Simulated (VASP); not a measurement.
# GW on BiTeI, part 2 of 4

Wanted: how far GW moves the Kohn-Sham levels of BiTeI. The cell has space group P3m1, a computed entry that need not be the common form of this compound. The start joins lattice constants measured in a paper with the fractional positions of a database entry.

VASP 6.6.1, plane waves and PAW; the level of theory is named at each step.

So far. Step 2 (Ground state): The cell has a gap of 1.05 eV on mesh and path. Spin-orbit coupling is left out, which can shift or reorder these edges. Forces of up to 0.24 eV/Å remain in these settings. Step 3 (Empty bands, functional LDA): WAVECAR now holds 568 bands for 30 electrons. Its independent-particle dielectric tensor has xx, yy, zz = 16.7, 16.7, 14.8 on this mesh.

**4. evGW0**

This step: evGW0 on LDA; plane waves and PAW (Bi_d_GW, Te_GW, I_GW) (VASP 6.6.1).

The lowest NBANDSGW levels in G are updated for four passes while W stays fixed, so the result depends less on the starting levels.

INCAR reads:

```
SYSTEM = BiTeI
PREC = Accurate
ENCUT = 300
ISMEAR = 0
SIGMA = 0.01
LREAL = .FALSE.
GGA = CA
NBANDS = 568
ALGO = EVGW0
NELMGW = 4
ENCUTGW = 170
NOMEGA = 48
PRECFOCK = Fast
NBANDSGW = 24
LWAVE = .FALSE.
LCHARG = .FALSE.
```

POSCAR reads:

```
BiTeI
1.0
    4.3390000000      0.0000000000      0.0000000000
   -2.1695000000      3.7576842300      0.0000000000
    0.0000000000      0.0000000000      6.8540000000
Bi Te I
1 1 1
Direct
    0.0000000000      0.0000000000      0.9213349277
    0.6666666700      0.3333333300      0.6738720425
    0.3333333300      0.6666666700      0.2240930198
```

KPOINTS reads:

```
Automatic mesh
0
Gamma
3 3 4
0 0 0
```

Potentials, in the order of the species: Bi_d_GW, Te_GW and I_GW (LDA family, release 64).

Started as:

```console
$ mpirun -np 8 vasp_std
```

What it wrote:

```text
[banner, memory and clock lines left out]
running    8 mpi-ranks, on    1 nodes
 distrk:  each k-point on    8 cores,    1 groups
 distr:  one band on    1 cores,    8 groups

 POSCAR found type information on POSCAR BiTeI
 POSCAR found :  3 types and       3 ions
 [... a notice as in an earlier step ...]

|                                                                             |
|           W    W    AA    RRRRR   N    N  II  N    N   GGGG   !!!           |
|           W    W   A  A   R    R  NN   N  II  NN   N  G    G  !!!           |
|           W    W  A    A  R    R  N N  N  II  N N  N  G       !!!           |
|           W WW W  AAAAAA  RRRRR   N  N N  II  N  N N  G  GGG   !            |
|           WW  WW  A    A  R   R   N   NN  II  N   NN  G    G                |
|           W    W  A    A  R    R  N    N  II  N    N   GGGG   !!!           |
|                                                                             |
|     The default for ENCUTGWSOFT is different in this version of VASP.       |
|     please manually set ENCUTGWSOFT =170 in the INCAR file.                 |
|                                                                             |

 LDA part: xc-table for (Slater(with rela. corr.)+CA(PZ))
 , standard interpolation
 found WAVECAR, reading the header
 POSCAR, INCAR and KPOINTS ok, starting setup
 FFT: planning ... GRIDC
 FFT: planning ... GRID_SOFT
 FFT: planning ... GRID
 reading WAVECAR
 the WAVECAR file was read successfully
 initial charge from wavefunction
 available memory per node:     78.15 GB, setting MAXMEM to     80022

 The Fermi energy was updated, please check that it is located mid-gap
 values below the HOMO (VB) or above the LUMO (CB) will cause erroneous energies
 E-fermi :   3.8340

 calculate exact exchange contribution
 the WAVEDER file was read successfully
|                                                                             |
|           W    W    AA    RRRRR   N    N  II  N    N   GGGG   !!!           |
|           W    W   A  A   R    R  NN   N  II  NN   N  G    G  !!!           |
|           W    W  A    A  R    R  N N  N  II  N N  N  G       !!!           |
|           W WW W  AAAAAA  RRRRR   N  N N  II  N  N N  G  GGG   !            |
|           WW  WW  A    A  R   R   N   NN  II  N   NN  G    G                |
|           W    W  A    A  R    R  N    N  II  N    N   GGGG   !!!           |
|                                                                             |
|     Automatic setting of frequency mesh for GW failed. Frequency mesh       |
|     properly not suitable for determining QP energies. Consider             |
|     increasing number of kpoints.                                           |
|                                                                             |

energies w=
    0.000    0.000    2.195    0.000    4.382    0.000    6.553    0.000
    8.700    0.000   10.818    0.000   12.903    0.000   14.952    0.000
   16.965    0.000   18.942    0.000   20.883    0.000   22.794    0.000
   24.676    0.000   26.535    0.000   28.375    0.000   30.202    0.000
   32.023    0.000   33.845    0.000   35.673    0.000   37.516    0.000
   39.382    0.000   41.281    0.000   43.222    0.000   45.216    0.000
   47.275    0.000   49.413    0.000   51.645    0.000   53.991    0.000
   56.470    0.000   59.108    0.000   61.934    0.000   64.985    0.000
   68.303    0.000   71.941    0.000   75.967    0.000   80.465    0.000
   85.542    0.000   91.341    0.000   98.047    0.000  105.917    0.000
  115.303    0.000  126.714    0.000  140.903    0.000  159.036    0.000
  183.020    0.000  216.204    0.000  265.050    0.000  343.855    0.000
 responsefunction array rank=     576
 LDA part: xc-table for (Slater(with rela. corr.)+CA(PZ))
 , standard interpolation

 min. memory requirement per mpi rank    460.4 MB, per node   3683.3 MB

 allocating   6 responsefunctions rank=   576
 shmem allocating  48 responsefunctions rank=   576
 response function shared by NCSHMEM nodes    1
 Doing            6  frequencies on each core in blocks of           48
NQ=   1    0.0000    0.0000    0.0000,
|.........|.........|.........|.........|.........|.........|.........|.........
 performed        869000 updates of chi_q(r,r)
 total number of BLAS operations       2284.85 Gflops
NQ=   2    0.3333    0.0000    0.0000,
|.........|.........|.........|.........|.........|.........|.........|.........
 performed       2447000 updates of chi_q(r,r)
 total number of BLAS operations       6273.95 Gflops
NQ=   3    0.3333    0.3333    0.0000,
|.........|.........|.........|.........|.........|.........|.........|.........
 performed       3534000 updates of chi_q(r,r)
 total number of BLAS operations       8926.07 Gflops
NQ=   4    0.0000    0.0000    0.2500,
|.........|.........|.........|.........|.........|.........|.........|.........
 performed       4567000 updates of chi_q(r,r)
 total number of BLAS operations      11528.10 Gflops
NQ=   5    0.3333    0.0000    0.2500,
|.........|.........|.........|.........|.........|.........|.........|.........
 performed       6145000 updates of chi_q(r,r)
 total number of BLAS operations      15617.18 Gflops
NQ=   6    0.0000    0.3333    0.2500,
|.........|.........|.........|.........|.........|.........|.........|.........
 performed       7614000 updates of chi_q(r,r)
 total number of BLAS operations      19423.80 Gflops
NQ=   7    0.3333    0.3333    0.2500,
|.........|.........|.........|.........|.........|.........|.........|.........
 performed       8756000 updates of chi_q(r,r)
 total number of BLAS operations      22148.63 Gflops
NQ=   8    0.0000    0.0000    0.5000,
|.........|.........|.........|.........|.........|.........|.........|.........
 performed       9625000 updates of chi_q(r,r)
 total number of BLAS operations      24284.47 Gflops
NQ=   9    0.3333    0.0000    0.5000,
|.........|.........|.........|.........|.........|.........|.........|.........
 performed      11203000 updates of chi_q(r,r)
 total number of BLAS operations      28245.22 Gflops
NQ=  10    0.3333    0.3333    0.5000,
|.........|.........|.........|.........|.........|.........|.........|.........
 performed      12290000 updates of chi_q(r,r)
 total number of BLAS operations      30840.01 Gflops
 resolving degeneracies of screened two electron integrals

 calculate QP shifts <psi_nk| G(iteration)W_0 |psi_nk>: iteration 1
 allocating   6 responsefunctions rank=   576
 shmem allocating  48 responsefunctions rank=   576
 response function shared by NCSHMEM nodes    1
 Doing            6  frequencies on each core in blocks of           48
NQ=   1    0.0000    0.0000    0.0000,
|.........|.........|.........|.........|.........|.........|.........|.........
 performed        869000 updates of chi_q(r,r)
 total number of BLAS operations       2284.85 Gflops
NQ=   2    0.3333    0.0000    0.0000,
|.........|.........|.........|.........|.........|.........|.........|.........
 performed       2447000 updates of chi_q(r,r)
 total number of BLAS operations       6273.95 Gflops
NQ=   3    0.3333    0.3333    0.0000,
|.........|.........|.........|.........|.........|.........|.........|.........
 performed       3534000 updates of chi_q(r,r)
 total number of BLAS operations       8926.07 Gflops
NQ=   4    0.0000    0.0000    0.2500,
|.........|.........|.........|.........|.........|.........|.........|.........
 performed       4567000 updates of chi_q(r,r)
 total number of BLAS operations      11528.10 Gflops
NQ=   5    0.3333    0.0000    0.2500,
|.........|.........|.........|.........|.........|.........|.........|.........
 performed       6145000 updates of chi_q(r,r)
 total number of BLAS operations      15617.18 Gflops
NQ=   6    0.0000    0.3333    0.2500,
|.........|.........|.........|.........|.........|.........|.........|.........
 performed       7614000 updates of chi_q(r,r)
 total number of BLAS operations      19423.80 Gflops
NQ=   7    0.3333    0.3333    0.2500,
|.........|.........|.........|.........|.........|.........|.........|.........
 performed       8756000 updates of chi_q(r,r)
 total number of BLAS operations      22148.63 Gflops
NQ=   8    0.0000    0.0000    0.5000,
|.........|.........|.........|.........|.........|.........|.........|.........
 performed       9625000 updates of chi_q(r,r)
 total number of BLAS operations      24284.47 Gflops
NQ=   9    0.3333    0.0000    0.5000,
|.........|.........|.........|.........|.........|.........|.........|.........
 performed      11203000 updates of chi_q(r,r)
 total number of BLAS operations      28245.22 Gflops
NQ=  10    0.3333    0.3333    0.5000,
|.........|.........|.........|.........|.........|.........|.........|.........
 performed      12290000 updates of chi_q(r,r)
 total number of BLAS operations      30840.01 Gflops
 resolving degeneracies of screened two electron integrals

 calculate QP shifts <psi_nk| G(iteration)W_0 |psi_nk>: iteration 2
 allocating   6 responsefunctions rank=   576
 shmem allocating  48 responsefunctions rank=   576
 response function shared by NCSHMEM nodes    1
 Doing            6  frequencies on each core in blocks of           48
NQ=   1    0.0000    0.0000    0.0000,
|.........|.........|.........|.........|.........|.........|.........|.........
 performed        869000 updates of chi_q(r,r)
 total number of BLAS operations       2284.85 Gflops
NQ=   2    0.3333    0.0000    0.0000,
|.........|.........|.........|.........|.........|.........|.........|.........
 performed       2447000 updates of chi_q(r,r)
 total number of BLAS operations       6273.95 Gflops
NQ=   3    0.3333    0.3333    0.0000,
|.........|.........|.........|.........|.........|.........|.........|.........
 performed       3534000 updates of chi_q(r,r)
 total number of BLAS operations       8926.07 Gflops
NQ=   4    0.0000    0.0000    0.2500,
|.........|.........|.........|.........|.........|.........|.........|.........
 performed       4567000 updates of chi_q(r,r)
 total number of BLAS operations      11528.10 Gflops
NQ=   5    0.3333    0.0000    0.2500,
|.........|.........|.........|.........|.........|.........|.........|.........
 performed       6145000 updates of chi_q(r,r)
 total number of BLAS operations      15617.18 Gflops
NQ=   6    0.0000    0.3333    0.2500,
|.........|.........|.........|.........|.........|.........|.........|.........
 performed       7614000 updates of chi_q(r,r)
 total number of BLAS operations      19423.80 Gflops
NQ=   7    0.3333    0.3333    0.2500,
|.........|.........|.........|.........|.........|.........|.........|.........
 performed       8756000 updates of chi_q(r,r)
 total number of BLAS operations      22148.63 Gflops
NQ=   8    0.0000    0.0000    0.5000,
|.........|.........|.........|.........|.........|.........|.........|.........
 performed       9625000 updates of chi_q(r,r)
 total number of BLAS operations      24284.47 Gflops
NQ=   9    0.3333    0.0000    0.5000,
|.........|.........|.........|.........|.........|.........|.........|.........
 performed      11203000 updates of chi_q(r,r)
 total number of BLAS operations      28245.22 Gflops
NQ=  10    0.3333    0.3333    0.5000,
|.........|.........|.........|.........|.........|.........|.........|.........
 performed      12290000 updates of chi_q(r,r)
 total number of BLAS operations      30840.01 Gflops
 resolving degeneracies of screened two electron integrals

 calculate QP shifts <psi_nk| G(iteration)W_0 |psi_nk>: iteration 3
 allocating   6 responsefunctions rank=   576
 shmem allocating  48 responsefunctions rank=   576
 response function shared by NCSHMEM nodes    1
 Doing            6  frequencies on each core in blocks of           48
NQ=   1    0.0000    0.0000    0.0000,
|.........|.........|.........|.........|.........|.........|.........|.........
 performed        869000 updates of chi_q(r,r)
 total number of BLAS operations       2284.85 Gflops
NQ=   2    0.3333    0.0000    0.0000,
|.........|.........|.........|.........|.........|.........|.........|.........
 performed       2447000 updates of chi_q(r,r)
 total number of BLAS operations       6273.95 Gflops
NQ=   3    0.3333    0.3333    0.0000,
|.........|.........|.........|.........|.........|.........|.........|.........
 performed       3534000 updates of chi_q(r,r)
 total number of BLAS operations       8926.07 Gflops
NQ=   4    0.0000    0.0000    0.2500,
|.........|.........|.........|.........|.........|.........|.........|.........
 performed       4567000 updates of chi_q(r,r)
 total number of BLAS operations      11528.10 Gflops
NQ=   5    0.3333    0.0000    0.2500,
|.........|.........|.........|.........|.........|.........|.........|.........
 performed       6145000 updates of chi_q(r,r)
 total number of BLAS operations      15617.18 Gflops
NQ=   6    0.0000    0.3333    0.2500,
|.........|.........|.........|.........|.........|.........|.........|.........
 performed       7614000 updates of chi_q(r,r)
 total number of BLAS operations      19423.80 Gflops
NQ=   7    0.3333    0.3333    0.2500,
|.........|.........|.........|.........|.........|.........|.........|.........
 performed       8756000 updates of chi_q(r,r)
 total number of BLAS operations      22148.63 Gflops
NQ=   8    0.0000    0.0000    0.5000,
|.........|.........|.........|.........|.........|.........|.........|.........
 performed       9625000 updates of chi_q(r,r)
 total number of BLAS operations      24284.47 Gflops
NQ=   9    0.3333    0.0000    0.5000,
|.........|.........|.........|.........|.........|.........|.........|.........
 performed      11203000 updates of chi_q(r,r)
 total number of BLAS operations      28245.22 Gflops
NQ=  10    0.3333    0.3333    0.5000,
|.........|.........|.........|.........|.........|.........|.........|.........
 performed      12290000 updates of chi_q(r,r)
 total number of BLAS operations      30840.01 Gflops
 resolving degeneracies of screened two electron integrals

 calculate QP shifts <psi_nk| G(iteration)W_0 |psi_nk>: iteration 4
 entering main loop
```

The job ended after 24 min (8 MPI ranks of AMD EPYC 7R43, shared host; peak memory 4.2 GiB).

**Correction: the frequency grid was too coarse**

The log of the run of step 4 holds a warning that should have been acted on:

```text
 -----------------------------------------------------------------------------
|                                                                             |
|           W    W    AA    RRRRR   N    N  II  N    N   GGGG   !!!           |
|           W    W   A  A   R    R  NN   N  II  NN   N  G    G  !!!           |
|           W    W  A    A  R    R  N N  N  II  N N  N  G       !!!           |
|           W WW W  AAAAAA  RRRRR   N  N N  II  N  N N  G  GGG   !            |
|           WW  WW  A    A  R   R   N   NN  II  N   NN  G    G                |
|           W    W  A    A  R    R  N    N  II  N    N   GGGG   !!!           |
|                                                                             |
|     Automatic setting of frequency mesh for GW failed. Frequency mesh       |
|     properly not suitable for determining QP energies. Consider             |
|     increasing number of kpoints.                                           |
|                                                                             |
 -----------------------------------------------------------------------------
```

The input set NOMEGA = 48 and nothing else about the grid, which reaches 344 eV with a spacing of 2.12 eV near 10 eV. Its first step, 2.19 eV, is too large beside a starting gap of 1.08 eV. The warning suggests more k points, but the grid itself can be refined on the same mesh. A coarse grid also brings a wide broadening, because the default CSHIFT goes as OMEGAMAX/NOMEGA, and that shifts the quasiparticle levels.

The cure is more frequencies, with the end of the grid's dense part (OMEGAMAX) set by hand. CSHIFT is fixed as well, or the broadening would change with every grid. After a fresh ground state and empty bands, the GW step runs with these changes:

```diff
-NOMEGA = 48
+NOMEGA = 384
+MAXMEM = 1400
+OMEGAMAX = 30
+CSHIFT = 0.2
```

MAXMEM only caps each rank's memory. Started by `mpirun -np 8 vasp_std`, it gives these band edges in OUTCAR:

```text
 k-point   8 :       0.0000    0.0000    0.5000
  band No. old QP-enery  QP-energies   sigma(KS)   T+V_ion+V_H  V^pw_x(r,r')   Z            occupation Imag(sigma)
    ...
     15       2.9511       2.9477     -11.5261      14.4727     -11.8551       0.7508       2.0000       0.0225
     16       4.6066       4.6051     -10.3913      14.9959      -6.9866       0.7626       0.0000      -0.0345
```

All runs of the test:

| run | NOMEGA | OMEGAMAX (eV) | CSHIFT (eV) | spacing near 10 eV (eV) | grid warning | gap (eV) | wall time |
| --- | --- | --- | --- | --- | --- | --- | --- |
| first run | 48 | default | default | 2.12 | yes | 2.423 | 24 min |
| the same again | 48 | default | default | 2.12 | yes | 2.423 | 21 min |
| test | 192 | 30 | 0.4 | 0.31 | no | 1.682 | 27 min |
| test | 192 | 30 | 0.2 | 0.31 | no | 1.663 | 27 min |
| rerun | 384 | 30 | 0.2 | 0.15 | no | 1.657 | 41 min |

Doubling the grid from 192 to 384 points moves the gap by 6 meV, and the warning is gone. Halving the broadening from 0.4 to 0.2 eV moves it by 19 meV. That leaves about 0.02 eV of doubt from the frequency integration. The first run was on 8 MPI ranks of AMD EPYC 7R43 (Zen 3), shared host. The new runs used another build of VASP 6.6.1, on 8 MPI ranks of AMD EPYC (Zen 4) in a virtual machine, shared host.

The quasiparticle gap on this mesh is 1.66 eV, not 2.42 eV: the first grid put it 0.77 eV (46 %) too high. Any other number above that rests on the quasiparticle levels is still that of the coarse grid. Convergence in the bands, the response cutoff and the k mesh is a separate matter, which this test doesn't settle.

[end of part 2 of 4]

[Lines on the potential files, build, host, timing and source positions are cut from VASP's logs without a mark.]

[Logs are printed without paths, hosts, clocks, repeated set-up lines and the standing remarks that a program may print on its own settings, such as how far it seeks lower states.]

[Hosts, paths, dates, database ids (printed as entryN), source tags and the programs' standing remarks are cut or masked in the printed files.]

[Pressures printed for these runs are not shown converged in the cutoff: they can be off by several GPa and have the wrong sign.]

[In band tables of VASP the shares of atoms and orbitals are scaled to a sum of 1 inside the atoms' spheres.]
